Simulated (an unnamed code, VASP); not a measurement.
# Cross-check of ZrS2 between VASP and the unnamed code, part 2 of 2

One calculation is typed for both programs; each brings its own data sets and cutoff. How far apart do they land?

VASP 6.6.1 and the unnamed code.

So far: Starting point; the unnamed code: G0W0 gap, PBE.

In doubt: GW ran without a cut-off Coulomb interaction for the vacuum, so the values of those runs are not to be relied on.

### 3. VASP: G0W0 gap, PBE

Level of this step: G0W0 on PBE; plane waves and PAW (Zr_sv_GW, S_GW) (VASP).

The same cell, functional and mesh now go to VASP, with its own data sets and cutoff.

Lines of VASP's logs that name or quote its potential files are left out.

Input file INCAR:

```
SYSTEM = ZrS2
PREC = Accurate
ENCUT = 370
ISMEAR = 0
SIGMA = 0.01
LREAL = .FALSE.
GGA = PE
NBANDS = 352
LASPH = .TRUE.
ALGO = EVGW0
NELMGW = 1
ENCUTGW = 90
NOMEGA = 48
PRECFOCK = Fast
NBANDSGW = 24
LWAVE = .FALSE.
LCHARG = .FALSE.
```

Input file POSCAR:

```
ZrS2
1.0
    4.0833875000      0.0000000000      0.0000000000
   -2.0416937500      3.5363173085      0.0000000000
    0.0000000000      0.0000000000     12.5000000000
Zr S
1 2
Direct
    0.0000000000      0.0000000000      0.5000000000
    0.3333333333      0.6666666667      0.5992809617
    0.6666666667      0.3333333333      0.4007190383
```

Input file KPOINTS:

```
Automatic mesh
0
Gamma
9 9 1
0 0 0
```

The projector-augmented-wave data sets are Zr_sv_GW and S_GW (PBE family, release 64).

Command:

```bash
> mpirun -np 8 vasp_std
```

Numbers of over 12 decimals in the logs are rounded to 6 here.

The program printed:

```text
[banner, memory and clock lines left out]
running    8 mpi-ranks, on    1 nodes
 distrk:  each k-point on    8 cores,    1 groups
 distr:  one band on    1 cores,    8 groups

 POSCAR found type information on POSCAR ZrS
 POSCAR found :  2 types and       3 ions
|                                                                             |
|           W    W    AA    RRRRR   N    N  II  N    N   GGGG   !!!           |
|           W    W   A  A   R    R  NN   N  II  NN   N  G    G  !!!           |
|           W    W  A    A  R    R  N N  N  II  N N  N  G       !!!           |
|           W WW W  AAAAAA  RRRRR   N  N N  II  N  N N  G  GGG   !            |
|           WW  WW  A    A  R   R   N   NN  II  N   NN  G    G                |
|           W    W  A    A  R    R  N    N  II  N    N   GGGG   !!!           |
|                                                                             |
|     For optimal performance we recommend to set                             |
|       NCORE = 2 up to number-of-cores-per-socket                            |
|     NCORE specifies how many cores store one orbital (NPAR=cpu/NCORE).      |
|     This setting can greatly improve the performance of VASP for DFT.       |
|     The default, NCORE=1 might be grossly inefficient on modern             |
|     multi-core architectures or massively parallel machines. Do your [...]  |
|     Unfortunately you need to use the default for GW and RPA                |
|     calculations (for HF NCORE is supported but not extensively tested      |
|     yet).                                                                   |
|                                                                             |

|                                                                             |
|           W    W    AA    RRRRR   N    N  II  N    N   GGGG   !!!           |
|           W    W   A  A   R    R  NN   N  II  NN   N  G    G  !!!           |
|           W    W  A    A  R    R  N N  N  II  N N  N  G       !!!           |
|           W WW W  AAAAAA  RRRRR   N  N N  II  N  N N  G  GGG   !            |
|           WW  WW  A    A  R   R   N   NN  II  N   NN  G    G                |
|           W    W  A    A  R    R  N    N  II  N    N   GGGG   !!!           |
|                                                                             |
|     The default for ENCUTGWSOFT is different in this version of VASP.       |
|     please manually set ENCUTGWSOFT =90 in the INCAR file.                  |
|                                                                             |

 LDA part: xc-table for (Slater+PW92), standard interpolation
 found WAVECAR, reading the header
 POSCAR, INCAR and KPOINTS ok, starting setup
 FFT: planning ... GRIDC
 FFT: planning ... GRID_SOFT
 FFT: planning ... GRID
 reading WAVECAR
 the WAVECAR file was read successfully
 initial charge from wavefunction

 The Fermi energy was updated, please check that it is located mid-gap
 values below the HOMO (VB) or above the LUMO (CB) will cause erroneous energies
 E-fermi :  -1.5507

 calculate exact exchange contribution
 the WAVEDER file was read successfully
|                                                                             |
|           W    W    AA    RRRRR   N    N  II  N    N   GGGG   !!!           |
|           W    W   A  A   R    R  NN   N  II  NN   N  G    G  !!!           |
|           W    W  A    A  R    R  N N  N  II  N N  N  G       !!!           |
|           W WW W  AAAAAA  RRRRR   N  N N  II  N  N N  G  GGG   !            |
|           WW  WW  A    A  R   R   N   NN  II  N   NN  G    G                |
|           W    W  A    A  R    R  N    N  II  N    N   GGGG   !!!           |
|                                                                             |
|     Automatic setting of frequency mesh for GW failed. Frequency mesh       |
|     properly not suitable for determining QP energies. Consider             |
|     increasing number of kpoints.                                           |
|                                                                             |

energies w=
    0.000    0.000    0.726    0.000    1.449    0.000    2.167    0.000
    2.877    0.000    3.576    0.000    4.265    0.000    4.941    0.000
    5.605    0.000    6.257    0.000    6.898    0.000    7.528    0.000
    8.149    0.000    8.762    0.000    9.369    0.000    9.973    0.000
   10.575    0.000   11.178    0.000   11.784    0.000   12.396    0.000
   13.017    0.000   13.651    0.000   14.299    0.000   14.968    0.000
   15.660    0.000   16.381    0.000   17.137    0.000   17.934    0.000
   18.781    0.000   19.687    0.000   20.662    0.000   21.720    0.000
   22.880    0.000   24.160    0.000   25.588    0.000   27.198    0.000
   29.034    0.000   31.154    0.000   33.638    0.000   36.597    0.000
   40.190    0.000   44.649    0.000   50.338    0.000   57.846    0.000
   68.205    0.000   83.392    0.000  107.743    0.000  152.958    0.000
 responsefunction array rank=     368
 LDA part: xc-table for (Slater+PW92), standard interpolation

 allocating   6 responsefunctions rank=   368
 shmem allocating  48 responsefunctions rank=   368
 response function shared by NCSHMEM nodes    1
 Doing            6  frequencies on each core in blocks of           48
NQ=   1    0.0000    0.0000    0.0000,
|.........|.........|.........|.........|.........|.........|.........|.........
 performed        863000 updates of chi_q(r,r)
 total number of BLAS operations        841.61 Gflops
NQ=   2    0.1111    0.0000    0.0000,
|.........|.........|.........|.........|.........|.........|.........|.........
 performed       2588000 updates of chi_q(r,r)
 total number of BLAS operations       2484.54 Gflops
NQ=   3    0.2222   -0.0000    0.0000,
|.........|.........|.........|.........|.........|.........|.........|.........
 performed       4313000 updates of chi_q(r,r)
 total number of BLAS operations       4108.48 Gflops
NQ=   4    0.3333   -0.0000    0.0000,
|.........|.........|.........|.........|.........|.........|.........|.........
 performed       6038000 updates of chi_q(r,r)
 total number of BLAS operations       5818.76 Gflops
NQ=   5    0.4444   -0.0000    0.0000,
|.........|.........|.........|.........|.........|.........|.........|.........
 performed       7763000 updates of chi_q(r,r)
 total number of BLAS operations       7587.84 Gflops
NQ=   6    0.1111    0.1111    0.0000,
|.........|.........|.........|.........|.........|.........|.........|.........
 performed       9488000 updates of chi_q(r,r)
 total number of BLAS operations       9211.78 Gflops
NQ=   7    0.2222    0.1111    0.0000,
|.........|.........|.........|.........|.........|.........|.........|.........
 performed      11517000 updates of chi_q(r,r)
 total number of BLAS operations      11121.97 Gflops
NQ=   8    0.3333    0.1111    0.0000,
|.........|.........|.........|.........|.........|.........|.........|.........
 performed      13546000 updates of chi_q(r,r)
 total number of BLAS operations      13145.15 Gflops
NQ=   9    0.4444    0.1111    0.0000,
|.........|.........|.........|.........|.........|.........|.........|.........
 performed      15271000 updates of chi_q(r,r)
 total number of BLAS operations      14855.43 Gflops
NQ=  10    0.2222    0.2222    0.0000,
|.........|.........|.........|.........|.........|.........|.........|.........
 performed      16996000 updates of chi_q(r,r)
 total number of BLAS operations      16575.44 Gflops
NQ=  11    0.3333    0.2222    0.0000,
|.........|.........|.........|.........|.........|.........|.........|.........
 performed      19025000 updates of chi_q(r,r)
 total number of BLAS operations      18621.62 Gflops
NQ=  12    0.3333    0.3333    0.0000,
|.........|.........|.........|.........|.........|.........|.........|.........
 performed      20074000 updates of chi_q(r,r)
 total number of BLAS operations      19728.03 Gflops
 resolving degeneracies of screened two electron integrals

 calculate QP shifts <psi_nk| G(iteration)W_0 |psi_nk>: iteration 1
 entering main loop
```

Hardware: 8 MPI ranks of Intel Xeon Platinum 8488C (Sapphire Rapids), shared host.

From OUTCAR (step 3):

```text
ion  position               nearest neighbor table
   1  0.000  0.000  0.500-
   2  0.333  0.667  0.599-
   3  0.667  0.333  0.401-

  LATTYP: Found a hexagonal cell.
 ALAT       =     4.0833875000
 C/A-ratio  =     3.0611838823

 Subroutine GETGRP returns: Found 12 space group operations
 (whereof 12 operations were pure point group operations)

The static configuration has the point symmetry D_3d.

 Found     12 irreducible k-points:

   k-points           NKPTS =     12   k-points in BZ     NKDIM =     81   number of bands    NBANDS=    352

   dimension x,y,z NGX =    28 NGY =   28 NGZ =   80
   dimension x,y,z NGXF=    56 NGYF=   56 NGZF=  160

   ENCUT  =  370.0 eV  27.19 Ry    5.21 a.u.   6.40  6.40 19.61*2*pi/ulx,y,z

   NELECT =      24.0000    total number of electrons

  energy-cutoff  :      370.00
  volume of cell :      180.50
      direct lattice vectors                 reciprocal lattice vectors
     4.083387500  0.000000000  0.000000000     0.244894711  0.141390027  0.000000000
    -2.041693750  3.536317309  0.000000000     0.000000000  0.282780054  0.000000000
     0.000000000  0.000000000 12.500000000     0.000000000  0.000000000  0.080000000

 k-points in reciprocal lattice and weights: Automatic mesh
   0.00000000  0.00000000  0.00000000       0.012
   0.11111111  0.00000000  0.00000000       0.074
   0.22222222 -0.00000000  0.00000000       0.074
   0.33333333 -0.00000000  0.00000000       0.074
   0.44444444 -0.00000000  0.00000000       0.074
   0.11111111  0.11111111  0.00000000       0.074
   0.22222222  0.11111111  0.00000000       0.148
   0.33333333  0.11111111  0.00000000       0.148
   0.44444444  0.11111111  0.00000000       0.074
   0.22222222  0.22222222  0.00000000       0.074
   0.33333333  0.22222222  0.00000000       0.148
   0.33333333  0.33333333  0.00000000       0.025

 E-fermi :  -1.5507

 QP shifts <psi_nk| G(iteration)W_0 |psi_nk>: iteration 1
 for sc-GW calculations column KS-energies equals QP-energies in previous step
 and V_xc(KS)=  KS-energies - (<T + V_ion + V_H > + <T+V_H+V_ion>^1  + <V_x>^1)
 k-point   1 :       0.0000    0.0000    0.0000
  band No.  KS-energies  QP-energies   sigma(KS)   V_xc(KS)     V^pw_x(r,r')   Z            occupation Imag(sigma)
    ...
      9      -5.0621      -5.8286     -12.9443     -11.8753     -15.5171       0.7170       2.0000       0.6238
     10      -2.5839      -3.2870     -12.8819     -11.9116     -14.6050       0.7246       2.0000       0.3251
     11      -2.5452      -3.1585     -14.1275     -13.2895     -15.6316       0.7319       2.0000       0.2525
     12      -2.5452      -3.1585     -14.1275     -13.2895     -15.6316       0.7319       2.0000       0.2525
     13      -0.8448       0.0258     -12.3117     -13.5043      -8.0245       0.7300       0.0000      -0.3445
     14      -0.8448       0.0258     -12.3117     -13.5043      -8.0245       0.7300       0.0000      -0.3445
     15       0.3632       1.1957     -11.7963     -12.9570      -7.0544       0.7172       0.0000      -0.4770
     16       2.9332       4.0124     -13.4720     -14.9535      -9.1486       0.7285       0.0000      -0.4939
    ...

 k-point   2 :       0.1111    0.0000    0.0000
  band No.  KS-energies  QP-energies   sigma(KS)   V_xc(KS)     V^pw_x(r,r')   Z            occupation Imag(sigma)
    ...
      9      -4.9871      -5.7474     -12.9987     -11.9409     -15.5399       0.7188       2.0000       0.6082
     10      -3.0647      -3.6998     -13.6964     -12.8272     -15.1850       0.7306       2.0000       0.2821
     11      -2.7830      -3.3807     -13.9898     -13.1735     -15.3952       0.7322       2.0000       0.2567
     12      -2.4440      -3.1099     -13.1816     -12.2633     -14.8295       0.7251       2.0000       0.3051
     13      -0.6733       0.1677     -12.2565     -13.4097      -8.0789       0.7293       0.0000      -0.3464
     14      -0.5639       0.2917     -12.4946     -13.6745      -8.2099       0.7251       0.0000      -0.3610
     15       0.4719       1.3310     -12.2077     -13.4136      -7.4423       0.7124       0.0000      -0.4950
     16       2.2895       3.1931     -11.8679     -13.0822      -7.9249       0.7441       0.0000      -0.3996
    ...

 k-point   3 :       0.2222   -0.0000    0.0000
  band No.  KS-energies  QP-energies   sigma(KS)   V_xc(KS)     V^pw_x(r,r')   Z            occupation Imag(sigma)
    ...
      9      -4.8748      -5.6191     -13.2326     -12.1973     -15.7273       0.7189       2.0000       0.5660
     10      -3.8011      -4.5068     -13.2311     -12.2556     -15.0316       0.7235       2.0000       0.3670
     11      -3.1949      -3.8179     -13.8638     -13.0075     -15.3863       0.7276       2.0000       0.2873
     12      -2.2795      -2.9009     -13.5843     -12.7274     -15.1502       0.7252       2.0000       0.2841
     13      -0.5368       0.2799     -11.9832     -13.1048      -7.8508       0.7282       0.0000      -0.3521
     14      -0.1020       0.7832     -12.7414     -13.9738      -8.1268       0.7182       0.0000      -0.4194
     15       0.5343       1.4453     -12.7497     -14.0355      -7.8726       0.7086       0.0000      -0.5140
     16       1.7618       2.6492     -11.6496     -12.8358      -7.7698       0.7482       0.0000      -0.3561
    ...

 k-point   4 :       0.3333   -0.0000    0.0000
  band No.  KS-energies  QP-energies   sigma(KS)   V_xc(KS)     V^pw_x(r,r')   Z            occupation Imag(sigma)
    ...
      9      -4.6839      -5.3198     -14.1166     -13.2246     -16.4107       0.7129       2.0000       0.4539
     10      -3.8492      -4.5511     -13.1160     -12.1376     -15.0741       0.7174       2.0000       0.4128
     11      -3.5151      -4.1938     -13.8187     -12.8844     -15.5879       0.7265       2.0000       0.3211
     12      -2.4737      -3.1022     -13.5930     -12.7234     -15.2038       0.7226       2.0000       0.2964
     13      -0.5015       0.3095     -11.8713     -12.9876      -7.7658       0.7265       0.0000      -0.3554
     14       0.1201       1.0570     -12.9245     -14.2371      -7.9518       0.7138       0.0000      -0.4551
     15       0.2928       1.2364     -12.8966     -14.2244      -7.9771       0.7107       0.0000      -0.4827
     16       1.9321       2.8913     -12.3647     -13.6614      -8.2802       0.7398       0.0000      -0.3867
    ...

[... 4 further parts left out ...]
```

### 4. Side by side

Known differences besides the PAW data sets themselves: the two programs' PAW sets differ in cores and partial waves, which matters most in GW; the cutoff is 420 eV in the unnamed code and 370 eV in VASP; the unnamed code integrates over frequency by contour deformation, VASP on a grid of NOMEGA points. Total energies have different zeros and are not compared.

Compared:

| quantity | unnamed code | VASP | difference |
| --- | --- | --- | --- |
| G0W0 gap on the mesh (eV) | 2.67 | 2.92 | -0.25 |
| PBE gap under it (eV) | 1.41 | 1.41 | 0.00 |

### 5. Looking for the cause

The difference is large enough to ask for its cause, so further runs change the set-up of one program at a time, as the table lists.

| run | difference in G0W0 gap on the mesh (eV) |
| --- | --- |
| as above | -0.25 |
| unnamed code's larger PAW set (cutoff 580 eV) | -0.26 |
| norm-conserving potentials (cutoff 898 eV) | -0.26 |

Wall times of the further runs, in the table's order: the unnamed code 3.6 min and the unnamed code 5.2 min, on 4 threads of Arm Neoverse V1, shared host.

### 6. Summary of results

```json
{
  "difference in G0W0 gap on the mesh (G0W0 gap, PBE)": "-0.25 eV"
}
```

What this shows: The difference in G0W0 gap on the mesh is -0.25 eV (G0W0 gap, PBE), beyond the 0.15 eV picked in this series as the mark of a large difference. For G0W0 gap, PBE: no further run halves the difference in G0W0 gap on the mesh; only the unnamed code's side was varied, and the unnamed code's runs with other potentials lie closer to each other than to VASP, which for this quantity points to VASP's side; this was not tested here. How closely two codes agree says nothing of how well the functional describes the real material.

### Going back to the frequency grid

The log of VASP's run of step 3 flags a fault:

```text
 -----------------------------------------------------------------------------
|                                                                             |
|           W    W    AA    RRRRR   N    N  II  N    N   GGGG   !!!           |
|           W    W   A  A   R    R  NN   N  II  NN   N  G    G  !!!           |
|           W    W  A    A  R    R  N N  N  II  N N  N  G       !!!           |
|           W WW W  AAAAAA  RRRRR   N  N N  II  N  N N  G  GGG   !            |
|           WW  WW  A    A  R   R   N   NN  II  N   NN  G    G                |
|           W    W  A    A  R    R  N    N  II  N    N   GGGG   !!!           |
|                                                                             |
|     Automatic setting of frequency mesh for GW failed. Frequency mesh       |
|     properly not suitable for determining QP energies. Consider             |
|     increasing number of kpoints.                                           |
|                                                                             |
 -----------------------------------------------------------------------------
```

With NOMEGA = 48 and the range left to VASP, the grid reaches 153 eV, and near 10 eV its points lie 0.60 eV apart. Its first step, 0.73 eV, is too large beside a starting gap of 1.41 eV. The warning suggests more k points, but the grid itself can be refined on the same mesh. A coarse grid also brings a wide broadening, because the default CSHIFT goes as OMEGAMAX/NOMEGA, and that shifts the quasiparticle levels.

The cure is more frequencies, with the end of the grid's dense part (OMEGAMAX) set by hand. CSHIFT is fixed as well, or the broadening would change with every grid. After a fresh ground state and empty bands, the GW step runs with these changes:

```diff
-NOMEGA = 48
+NOMEGA = 384
+MAXMEM = 1400
+OMEGAMAX = 30
+CSHIFT = 0.2
```

MAXMEM only caps each rank's memory. Started by `mpirun -np 16 vasp_std`, it gives these band edges in OUTCAR:

```text
 k-point   6 :       0.1111    0.1111    0.0000
  band No.  KS-energies  QP-energies   sigma(KS)   V_xc(KS)     V^pw_x(r,r')   Z            occupation Imag(sigma)
    ...
     12      -2.2567      -2.7853     -13.4387     -12.6846     -15.1833       0.7010       2.0000       0.0460
    ...
 k-point   1 :       0.0000    0.0000    0.0000
  band No.  KS-energies  QP-energies   sigma(KS)   V_xc(KS)     V^pw_x(r,r')   Z            occupation Imag(sigma)
    ...
     13      -0.8447      -0.1073     -12.4670     -13.5041      -8.0245       0.7111       0.0000      -0.0766
```

The series that tests it:

| run | NOMEGA | OMEGAMAX (eV) | CSHIFT (eV) | spacing near 10 eV (eV) | grid warning | gap (eV) |
| --- | --- | --- | --- | --- | --- | --- |
| first run | 48 | default | default | 0.60 | yes | 2.917 |
| the same again | 48 | default | default | 0.60 | yes | 2.917 |
| test | 192 | 30 | 0.4 | 0.29 | no | 2.702 |
| test | 192 | 30 | 0.2 | 0.29 | no | 2.672 |
| rerun | 384 | 30 | 0.2 | 0.14 | no | 2.678 |

Doubling the grid from 192 to 384 points moves the gap by 6 meV, and the warning is gone. Halving the broadening from 0.4 to 0.2 eV moves it by 30 meV. The rerun is thus converged in the frequency integration to about 0.03 eV. The first run was on 8 MPI ranks of Intel Xeon Platinum 8488C (Sapphire Rapids), shared host. The new runs used another build of VASP 6.6.1, on 16 MPI ranks of AMD EPYC (Zen 5) in a virtual machine, shared host.

The quasiparticle gap on this mesh is 2.68 eV, not 2.92 eV: the first grid put it 0.24 eV (9 %) too high. The GW correction to the starting gap is +1.27 eV in place of +1.51 eV. The smallest direct gap goes from 3.18 to 2.94 eV. Any other number that rests on VASP's first quasiparticle levels is still that of the coarse grid. Convergence in the bands, the response cutoff and the k mesh is a separate matter, which this test doesn't settle.

Beside the unnamed code, whose run is unchanged:

| quantity (eV) | unnamed code | VASP, first | VASP, rerun | difference, first | difference, rerun |
| --- | --- | --- | --- | --- | --- |
| G0W0 gap | 2.67 | 2.92 | 2.68 | -0.25 | -0.01 |

The two programs' G0W0 gaps were 0.25 eV apart, and now are 0.01 eV apart. Most of the first difference came from VASP's frequency grid.

[Lines on the potential files, build, host, timing and source positions are cut from VASP's logs without a mark.]

[Logs are printed without paths, hosts, clocks, repeated set-up lines and the standing remarks that a program may print on its own settings, such as how far it seeks lower states.]

[Hosts, paths, dates, database ids (printed as entryN), source tags and the programs' standing remarks are cut or masked in the printed files.]
